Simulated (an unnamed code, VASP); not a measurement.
# PtSe2 in two plane-wave programs

Aim: how closely do two programs agree when they are given the same cell, functional and k mesh? The cell is taken from a series of runs on this material, whose earlier steps may have relaxed, scaled, displaced or heated it; both programs get it as it stands.

Main program and level: unnamed code; plane waves, with VASP 6.6.1 beside it; PBE.

**1. The starting structure**

The cell holds 3 atoms: 1 Pt and 2 Se. Its edges and angles: a = 3.817 Å, b = 3.817 Å, c = 30.460 Å, α = 90.0°, β = 90.0°, γ = 120.0°. Vacuum lies along c.

As a file:

```xyz
3
Lattice="3.8174 0.0000 0.0000 -1.9087 3.3060 0.0000 0.0000 0.0000 30.4600" Properties=species:S:1:pos:R:3
Pt    0.0000    2.2040   10.0000
Se    1.9087    1.1020   11.3612
Se    1.9087    1.1020    8.6388
```

**2. VASP: zone-centre phonons, PBE**

Second derivatives magnify differences that forces hide, and they need a tight electronic threshold.

Lines of VASP's logs that name or quote its potential files are left out.

INCAR

```
SYSTEM = PtSe2
PREC = Accurate
ENCUT = 500
EDIFF = 1E-08
NELM = 120
ISMEAR = 1
SIGMA = 0.2
LREAL = .FALSE.
ALGO = Normal
GGA = PE
NBANDS = 17
LASPH = .TRUE.
LORBIT = 11
LWAVE = .FALSE.
LCHARG = .FALSE.
ISIF = 2
LDIPOL = .TRUE.
IDIPOL = 3
DIPOL = 0.5 0.5 0.328
LVHAR = .TRUE.
IBRION = 8
GGA_COMPAT = .FALSE.
NELMDL = -8
KPAR = 2
```

POSCAR

```
PtSe2
1.0
    3.8174348897      0.0000000000      0.0000000000
   -1.9087174449      3.3059955918      0.0000000000
    0.0000000000      0.0000000000     30.4600000000
Pt Se
1 2
Direct
    0.3333333333      0.6666666667      0.3282994091
    0.6666666666      0.3333333334      0.3729859570
    0.6666666666      0.3333333334      0.2836128612
```

KPOINTS

```
Automatic mesh
0
Gamma
15 15 1
0 0 0
```

Potentials, in the order of the species: Pt and Se (PBE family, release 64).

Started as:

```sh
$ mpirun -np 2 vasp_std
```

Numbers of over 12 decimals in the logs are rounded to 6 here.

The program printed:

```text
[banner, memory and clock lines left out]
running    2 mpi-ranks, on    1 nodes
 distrk:  each k-point on    1 cores,    2 groups
 distr:  one band on    1 cores,    1 groups

 POSCAR found type information on POSCAR PtSe
 POSCAR found :  2 types and       3 ions
 LDA part: xc-table for (Slater+PW92), standard interpolation
 POSCAR, INCAR and KPOINTS ok, starting setup
 FFT: planning ... GRIDC
 FFT: planning ... GRID_SOFT
 FFT: planning ... GRID
 WAVECAR not read
 entering main loop
       N       E                     dE             d eps       ncg     rms          rms(c)
DAV:   1     0.170248025721E+03    0.17025E+03   -0.65885E+03   918   0.871E+02
DAV:   2     0.786248855596E+01   -0.16239E+03   -0.15441E+03  1537   0.149E+02
DAV:   3    -0.129134775834E+02   -0.20776E+02   -0.20504E+02  1173   0.687E+01
DAV:   4    -0.133025367543E+02   -0.38906E+00   -0.38552E+00  1146   0.111E+01
DAV:   5    -0.133099675026E+02   -0.74307E-02   -0.74120E-02  1337   0.144E+00
DAV:   6    -0.133101260788E+02   -0.15858E-03   -0.15857E-03  1295   0.187E-01
DAV:   7    -0.133101328919E+02   -0.68131E-05   -0.68132E-05  1420   0.308E-02
DAV:   8    -0.133101331054E+02   -0.21347E-06   -0.21323E-06  1328   0.401E-03    0.114E+01
DAV:   9    -0.130728500725E+02    0.23728E+00   -0.41731E+00  1219   0.141E+01    0.789E+00
DAV:  10    -0.129676658400E+02    0.10518E+00   -0.18479E+00  1151   0.118E+01    0.337E+00
DAV:  11    -0.128535435063E+02    0.11412E+00   -0.39997E-01  1107   0.489E+00    0.327E-01
DAV:  12    -0.128535572596E+02   -0.13753E-04   -0.20587E-02  1235   0.914E-01    0.206E-01
DAV:  13    -0.128533273531E+02    0.22991E-03   -0.10154E-03  1225   0.214E-01    0.773E-02
DAV:  14    -0.128532468802E+02    0.80473E-04   -0.10352E-04  1215   0.529E-02    0.270E-02
[...]
DAV:  23    -0.128533981371E+02   -0.17534E-05   -0.32769E-08   968   0.387E-04    0.179E-04
DAV:  24    -0.128533987516E+02   -0.61451E-06   -0.12477E-08   959   0.326E-04    0.722E-05
DAV:  25    -0.128533992676E+02   -0.51608E-06   -0.53212E-09   939   0.249E-04    0.921E-05
DAV:  26    -0.128533993788E+02   -0.11112E-06   -0.17846E-10   998   0.118E-04    0.328E-05
DAV:  27    -0.128533994777E+02   -0.98922E-07    0.11359E-10   830   0.923E-05    0.168E-05
DAV:  28    -0.128533994926E+02   -0.14968E-07    0.92900E-10   959   0.261E-05    0.712E-06
DAV:  29    -0.128533995060E+02   -0.13308E-07    0.88423E-10   750   0.224E-05    0.398E-06
DAV:  30    -0.128533995072E+02   -0.12233E-08    0.98667E-10   977   0.889E-06
   1 F= -.12853400E+02 E0= -.12852073E+02  d E =-.397817E-02
 Linear response reoptimize wavefunctions to high precision
DAV:   1    -0.128533995080E+02   -0.84628E-09    0.99446E-10   815   0.431E-06
DAV:   2    -0.128533995081E+02   -0.36380E-10    0.99119E-10   956   0.127E-06
 Linear response DOF=           4
 Linear response progress:
  Degree of freedom:   1/  4
       N       E                     dE             d eps       ncg     rms          rms(c)
RMM:   1    -0.259553857719E+00   -0.25955E+00   -0.27722E-01  7078   0.325E+00
RMM:   2    -0.254769393896E+00    0.47845E-02   -0.70897E-03  5983   0.483E-01    0.181E-01
RMM:   3    -0.254883927156E+00   -0.11453E-03   -0.29605E-04  5828   0.102E-01    0.111E-01
RMM:   4    -0.255532402233E+00   -0.64848E-03   -0.43503E-04  6212   0.116E-01    0.205E-02
RMM:   5    -0.255483815039E+00    0.48587E-04   -0.20919E-05  6210   0.291E-02    0.840E-03
RMM:   6    -0.255469001731E+00    0.14813E-04   -0.44219E-06  6490   0.118E-02    0.159E-03
RMM:   7    -0.255458464284E+00    0.10537E-04   -0.18245E-06  6571   0.505E-03    0.894E-04
RMM:   8    -0.255452044044E+00    0.64202E-05   -0.28904E-06  6536   0.134E-03    0.223E-04
RMM:   9    -0.255451093157E+00    0.95089E-06   -0.14619E-06  6986   0.363E-04    0.111E-04
RMM:  10    -0.255450294054E+00    0.79910E-06   -0.18629E-07  6627   0.216E-04    0.262E-05
RMM:  11    -0.255450491232E+00   -0.19718E-06   -0.16981E-07  7327   0.821E-05    0.202E-05
RMM:  12    -0.255450746320E+00   -0.25509E-06    0.70724E-08  6871   0.438E-05    0.346E-06
RMM:  13    -0.255450834872E+00   -0.88551E-07    0.43662E-09  7064   0.219E-05    0.289E-06
RMM:  14    -0.255450801497E+00    0.33375E-07    0.10547E-08  6768   0.148E-05    0.488E-07
RMM:  15    -0.255450804786E+00   -0.32892E-08    0.72838E-09  5981   0.127E-05    0.128E-07
 first order change of Fermi-energy   0.37715E-03
 force on displaced ion       1 direction 1 :  -1.945  -0.014   0.000
 Linear response progress:
  Degree of freedom:   2/  4
       N       E                     dE             d eps       ncg     rms          rms(c)
RMM:   1    -0.299899131796E+00   -0.29990E+00   -0.29767E-01  2133   0.336E+00
RMM:   2    -0.293220038981E+00    0.66791E-02   -0.12251E-02  1582   0.653E-01    0.590E-01
RMM:   3    -0.297913464381E+00   -0.46934E-02   -0.80211E-02  1740   0.955E-01    0.684E-01
RMM:   4    -0.273014919091E+00    0.24899E-01   -0.17863E-02  1560   0.499E-01    0.108E-01
RMM:   5    -0.273198205948E+00   -0.18329E-03   -0.98455E-04  1591   0.140E-01    0.307E-02
RMM:   6    -0.273364238419E+00   -0.16603E-03   -0.31514E-05  1628   0.243E-02    0.193E-02
RMM:   7    -0.273500572485E+00   -0.13633E-03   -0.11746E-05  1617   0.159E-02    0.475E-03
RMM:   8    -0.273513172883E+00   -0.12600E-04   -0.16238E-06  1596   0.397E-03    0.311E-03
RMM:   9    -0.273559734712E+00   -0.46562E-04   -0.61036E-06  1632   0.716E-03    0.164E-03
RMM:  10    -0.273581542574E+00   -0.21808E-04   -0.12607E-06  1650   0.313E-03    0.877E-04
RMM:  11    -0.273596290217E+00   -0.14748E-04   -0.79538E-07  1675   0.209E-03    0.440E-04
RMM:  12    -0.273611341236E+00   -0.15051E-04   -0.16457E-06  1683   0.176E-03    0.273E-04
RMM:  13    -0.273615188324E+00   -0.38471E-05    0.18276E-06  1754   0.109E-03    0.138E-04
RMM:  14    -0.273616096245E+00   -0.90792E-06    0.16848E-06  1737   0.527E-04    0.107E-04
RMM:  15    -0.273614250813E+00    0.18454E-05    0.16527E-07  1789   0.498E-04    0.635E-05
RMM:  16    -0.273613085239E+00    0.11656E-05   -0.18510E-08  1731   0.181E-04    0.410E-05
RMM:  17    -0.273611792929E+00    0.12923E-05    0.30822E-07  1735   0.140E-04    0.140E-05
RMM:  18    -0.273611359731E+00    0.43320E-06   -0.42713E-07  1712   0.587E-05    0.861E-06
RMM:  19    -0.273611184625E+00    0.17511E-06   -0.55813E-08  1677   0.408E-05    0.364E-06
RMM:  20    -0.273611184889E+00   -0.26433E-09   -0.98030E-09  1528   0.250E-05    0.126E-06
 first order change of Fermi-energy   0.28084E+00
 force on displaced ion       1 direction 3 :  -0.000  -0.000  -2.353
 Linear response progress:
  Degree of freedom:   3/  4
       N       E                     dE             d eps       ncg     rms          rms(c)
RMM:   1    -0.765811849650E-01   -0.76581E-01    0.54052E-02  9349   0.149E+00
RMM:   2    -0.753040357961E-01    0.12771E-02   -0.27917E-03  6019   0.260E-01    0.989E-02
RMM:   3    -0.752190297557E-01    0.85006E-04   -0.14216E-04  6259   0.590E-02    0.564E-02
RMM:   4    -0.752051057062E-01    0.13924E-04   -0.41302E-05  6719   0.372E-02    0.935E-03
RMM:   5    -0.752193534098E-01   -0.14248E-04   -0.54087E-06  6917   0.976E-03    0.588E-03
RMM:   6    -0.752227486124E-01   -0.33952E-05   -0.34846E-07  6826   0.494E-03    0.135E-03
RMM:   7    -0.752238841987E-01   -0.11356E-05    0.22519E-07  6946   0.183E-03    0.427E-04
RMM:   8    -0.752231932771E-01    0.69092E-06    0.84253E-07  7020   0.575E-04    0.128E-04
RMM:   9    -0.752231619941E-01    0.31283E-07    0.19970E-07  7036   0.190E-04    0.510E-05
RMM:  10    -0.752232036554E-01   -0.41661E-07    0.89838E-08  7071   0.741E-05    0.278E-05
RMM:  11    -0.752232566519E-01   -0.52997E-07    0.32693E-08  6772   0.593E-05    0.567E-06
RMM:  12    -0.752232648799E-01   -0.82280E-08    0.29854E-08  7167   0.268E-05    0.299E-06
 first order change of Fermi-energy  -0.88559E-04
 force on displaced ion       2 direction 1 :  -1.895  -0.008   0.025
 Linear response progress:
  Degree of freedom:   4/  4
       N       E                     dE             d eps       ncg     rms          rms(c)
RMM:   1    -0.111907771154E+00   -0.11191E+00    0.65604E-02  2427   0.150E+00
RMM:   2    -0.108164919992E+00    0.37429E-02   -0.42277E-03  1600   0.381E-01    0.296E-01
RMM:   3    -0.109029917490E+00   -0.86500E-03   -0.17497E-02  1700   0.453E-01    0.340E-01
RMM:   4    -0.103894464885E+00    0.51355E-02   -0.35082E-03  1621   0.228E-01    0.938E-02
RMM:   5    -0.103855267534E+00    0.39197E-04   -0.27428E-04  1612   0.753E-02    0.313E-02
RMM:   6    -0.103928089174E+00   -0.72822E-04   -0.30941E-05  1649   0.278E-02    0.125E-02
RMM:   7    -0.104012543321E+00   -0.84454E-04   -0.40320E-06  1615   0.122E-02    0.573E-03
RMM:   8    -0.104071025777E+00   -0.58482E-04   -0.18125E-06  1657   0.539E-03    0.209E-03
RMM:   9    -0.104114510570E+00   -0.43485E-04   -0.11941E-06  1625   0.339E-03    0.102E-03
RMM:  10    -0.104157882053E+00   -0.43371E-04   -0.17797E-06  1654   0.315E-03    0.547E-04
RMM:  11    -0.104173512624E+00   -0.15631E-04   -0.71162E-07  1613   0.142E-03    0.248E-04
RMM:  12    -0.104180365111E+00   -0.68525E-05   -0.12060E-06  1711   0.840E-04    0.160E-04
RMM:  13    -0.104183008502E+00   -0.26434E-05   -0.42450E-07  1708   0.594E-04    0.753E-05
RMM:  14    -0.104183482812E+00   -0.47431E-06    0.27052E-07  1767   0.355E-04    0.567E-05
[...]
RMM:  18    -0.104180521220E+00    0.52206E-06    0.15359E-07  1737   0.650E-05    0.388E-06
RMM:  19    -0.104180405311E+00    0.11591E-06    0.29570E-08  1674   0.383E-05    0.269E-06
RMM:  20    -0.104180385166E+00    0.20146E-07    0.22815E-08  1560   0.254E-05    0.101E-06
RMM:  21    -0.104180421608E+00   -0.36443E-07   -0.14294E-08  1526   0.228E-05    0.888E-07
RMM:  22    -0.104180452073E+00   -0.30464E-07   -0.57968E-09  1495   0.200E-05    0.611E-07
RMM:  23    -0.104180514232E+00   -0.62159E-07   -0.14081E-08  1516   0.200E-05    0.381E-07
RMM:  24    -0.104180536378E+00   -0.22146E-07   -0.95536E-09  1349   0.192E-05    0.262E-07
RMM:  25    -0.104180549420E+00   -0.13041E-07   -0.12980E-08  1317   0.191E-05    0.745E-08
 first order change of Fermi-energy  -0.13847E+01
 force on displaced ion       2 direction 3 :  -0.000  -0.000  -6.436
 Linear response finished
```

From OUTCAR (step 2):

```text
ion  position               nearest neighbor table
   1  0.333  0.667  0.328-   2 2.59   3 2.59   2 2.59   3 2.59   2 2.59   3 2.59
   2  0.667  0.333  0.373-   1 2.59   1 2.59   1 2.59   3 2.72
   3  0.667  0.333  0.284-   1 2.59   1 2.59   1 2.59   2 2.72

  LATTYP: Found a hexagonal cell.
 ALAT       =     3.8174348897
 C/A-ratio  =     7.9791799677

 Subroutine GETGRP returns: Found 12 space group operations
 (whereof  6 operations were pure point group operations)

The static configuration has the point symmetry C_3v.
 The point group associated with its full space group is D_3h.

 Found     27 irreducible k-points:

   k-points           NKPTS =     27   k-points in BZ     NKDIM =     27   number of bands    NBANDS=     17

   dimension x,y,z NGX =    28 NGY =   28 NGZ =  224
   dimension x,y,z NGXF=    56 NGYF=   56 NGZF=  448

   ENCUT  =  500.0 eV  36.75 Ry    6.06 a.u.   6.96  6.96 55.54*2*pi/ulx,y,z

   NELECT =      22.0000    total number of electrons

 k-points in reciprocal lattice and weights: Automatic mesh
   0.00000000  0.00000000  0.00000000       0.004
   0.06666667  0.00000000  0.00000000       0.027
   0.13333333 -0.00000000  0.00000000       0.027
   0.20000000 -0.00000000  0.00000000       0.027
   0.26666667 -0.00000000  0.00000000       0.027
   0.33333333 -0.00000000  0.00000000       0.027
   0.40000000 -0.00000000  0.00000000       0.027
   0.46666667 -0.00000000  0.00000000       0.027
   0.06666667  0.06666667  0.00000000       0.027
[...]
0.33333333  0.26666667  0.00000000       0.053
   0.33333333  0.33333333  0.00000000       0.009

 dipolmoment           0.000000      0.000000     -0.000000 electrons x Angstroem

 average (electrostatic) potential at core
       1 -77.1589       2 -62.2451       3 -62.2451

  Total       -1.5201432     -1.5201432     -0.0123371      0.0000000      0.0000000      0.0000000
  in kB       -6.3356515     -6.3356515     -0.0514185      0.0000000      0.0000000      0.0000000
  external PRESSURE =      -4.2409072 kB  Pullay stress =       0.0000000 kB

  energy-cutoff  :      500.00
  volume of cell :      384.42
      direct lattice vectors                 reciprocal lattice vectors
     3.817434890  0.000000000  0.000000000     0.261956007  0.151240371  0.000000000
    -1.908717445  3.305995592  0.000000000     0.000000000  0.302480742  0.000000000
     0.000000000  0.000000000 30.460000000     0.000000000  0.000000000  0.032829941

 POSITION                                       TOTAL-FORCE (eV/Angst)
 -----------------------------------------------------------------------------------
     -0.00000      2.20400     10.00000        -0.000000      0.000000      0.000000
      1.90872      1.10200     11.36115         0.000000     -0.000000      0.000174
      1.90872      1.10200      8.63885         0.000000     -0.000000     -0.000174
 -----------------------------------------------------------------------------------
    total drift:                                0.000000     -0.000000     -0.000011

 Eigenvectors and eigenvalues of the dynamical matrix
 ----------------------------------------------------

   1 f  =    5.565205 THz    34.967215 2PiTHz  185.635263 cm-1    23.015829 meV
             X         Y         Z           dx          dy          dz
     -0.000000  2.203997 10.000000    -0.000000   -0.000000    0.000000
      1.908717  1.101999 11.361152    -0.000000   -0.000000   -0.707107
      1.908717  1.101999  8.638848     0.000000    0.000000    0.707107

   2 f  =    3.502792 THz    22.008692 2PiTHz  116.840567 cm-1    14.486378 meV
             X         Y         Z           dx          dy          dz
     -0.000000  2.203997 10.000000    -0.000000    0.000000    0.516882
      1.908717  1.101999 11.361152    -0.000000    0.000000   -0.605324
      1.908717  1.101999  8.638848     0.000000   -0.000000   -0.605324

   3 f  =    2.949664 THz    18.533288 2PiTHz   98.390212 cm-1    12.198826 meV
             X         Y         Z           dx          dy          dz
     -0.000000  2.203997 10.000000     0.000000   -0.000000    0.000000
      1.908717  1.101999 11.361152    -0.363395    0.606584    0.000000
      1.908717  1.101999  8.638848     0.363395   -0.606584    0.000000

   4 f  =    2.949664 THz    18.533288 2PiTHz   98.390212 cm-1    12.198826 meV
             X         Y         Z           dx          dy          dz
     -0.000000  2.203997 10.000000    -0.000000    0.000000   -0.000000
      1.908717  1.101999 11.361152    -0.606584   -0.363395   -0.000000
      1.908717  1.101999  8.638848     0.606584    0.363395   -0.000000

   5 f  =    2.337719 THz    14.688323 2PiTHz   77.977917 cm-1     9.668025 meV
             X         Y         Z           dx          dy          dz
     -0.000000  2.203997 10.000000    -0.343201    0.572894    0.000000
      1.908717  1.101999 11.361152     0.270474   -0.451493    0.000000
      1.908717  1.101999  8.638848     0.270474   -0.451493    0.000000

   6 f  =    2.337719 THz    14.688323 2PiTHz   77.977917 cm-1     9.668025 meV
             X         Y         Z           dx          dy          dz
     -0.000000  2.203997 10.000000     0.572894    0.343201    0.000000
      1.908717  1.101999 11.361152    -0.451493   -0.270474    0.000000
      1.908717  1.101999  8.638848    -0.451493   -0.270474    0.000000

   7 f/i=    0.003223 THz     0.020253 2PiTHz    0.107518 cm-1     0.013331 meV
             X         Y         Z           dx          dy          dz
     -0.000000  2.203997 10.000000    -0.648152   -0.365930    0.000000
      1.908717  1.101999 11.361152    -0.411215   -0.232162    0.000000
      1.908717  1.101999  8.638848    -0.411215   -0.232162    0.000000

   8 f/i=    0.003223 THz     0.020253 2PiTHz    0.107518 cm-1     0.013331 meV
             X         Y         Z           dx          dy          dz
     -0.000000  2.203997 10.000000     0.365930   -0.648152    0.000000
      1.908717  1.101999 11.361152     0.232162   -0.411215    0.000000
      1.908717  1.101999  8.638848     0.232162   -0.411215    0.000000

   9 f/i=    0.671701 THz     4.220422 2PiTHz   22.405533 cm-1     2.777931 meV
             X         Y         Z           dx          dy          dz
     -0.000000  2.203997 10.000000    -0.000000    0.000000    0.856057
      1.908717  1.101999 11.361152    -0.000000    0.000000    0.365491
      1.908717  1.101999  8.638848    -0.000000    0.000000    0.365491

 ELASTIC MODULI CONTR FROM IONIC RELAXATION (kBar)
 Direction    XX          YY          ZZ          XY          YZ          ZX
 --------------------------------------------------------------------------------
 XX        -177.2649    -91.0808   -149.5915      0.0000     -0.0000      0.0000
 YY         -91.0808   -177.2649   -149.5915      0.0000      0.0000     -0.0000
 ZZ        -149.5915   -149.5915   -166.7819      0.0000     -0.0000      0.0000
 XY           0.0000      0.0000      0.0000    -43.0920      0.0000      0.0000
 YZ          -0.0000      0.0000     -0.0000      0.0000    -43.2758      0.0000
 ZX           0.0000     -0.0000      0.0000      0.0000      0.0000    -38.5381
 --------------------------------------------------------------------------------

 vacuum level on the upper side and lower side of the slab         1.728         1.728
```

Energies printed during the response cycles are not total energies of the cell.

**A fault in the set-up: the dipole correction in a response run**

The input of VASP's phonon run in step 2 combines linear response (IBRION = 8) with the dipole correction (LDIPOL). VASP doesn't warn of that, but in this version the combination can spoil the modes that move atoms along the normal. The modes show it: a free slab can be moved in any direction at no cost, so three of them must be zero, yet only two lie within 10 cm⁻¹ of zero.

The rerun leaves the dipole correction out. Changes to INCAR:

```diff
-LDIPOL = .TRUE.
-IDIPOL = 3
-DIPOL = 0.5 0.5 0.328
-LVHAR = .TRUE.
-KPAR = 2
+KPAR = 8
```

KPAR shares the k points among the ranks. The runs side by side:

| run | LDIPOL |
| --- | --- |
| first run | on |
| rerun | off |
| finite displacements | on |

The modes in cm⁻¹, with imaginary ones negative and each column sorted, so that a row need not be the same vibration throughout:

| no. | first run | rerun | finite displacements |
| --- | --- | --- | --- |
| 1 | -22.4 | -0.1 | -0.1 |
| 2 | -0.1 | -0.1 | -0.1 |
| 3 | -0.1 | -0.1 | 0.0 |
| 4 | 78.0 | 78.0 | 77.9 |
| 5 | 78.0 | 78.0 | 77.9 |
| 6 | 98.4 | 98.4 | 96.9 |
| 7 | 98.4 | 98.4 | 96.9 |
| 8 | 116.8 | 109.9 | 104.4 |
| 9 | 185.6 | 185.2 | 185.2 |

Finite displacements (IBRION = 6) are an independent check, and do work with the dipole correction. Row by row, the rerun and that check differ most at no. 8 (109.9 against 104.4 cm⁻¹). Where the two methods differ, the frequency stays in doubt. The first run was on 2 MPI ranks of Intel Xeon Platinum 8488C (Sapphire Rapids), shared host. The new runs used another build of VASP 6.6.1, on 8 MPI ranks of AMD EPYC (Zen 3) in a virtual machine, shared host.

Row by row, the first run and the rerun differ most at no. 1 (-22.4 against -0.1 cm⁻¹) and no. 8 (116.8 against 109.9 cm⁻¹). The new values replace the first ones. The other numbers above are still those of the first settings.

[end of part 1 of 2]

[Lines on the potential files, build, host, timing and source positions are cut from VASP's logs without a mark.]

[Logs are printed without paths, hosts, clocks, repeated set-up lines and the standing remarks that a program may print on its own settings, such as how far it seeks lower states.]

[Hosts, paths, dates, database ids (printed as entryN), source tags and the programs' standing remarks are cut or masked in the printed files.]

[VASP runs that did not converge can be left out without a line of their own.]
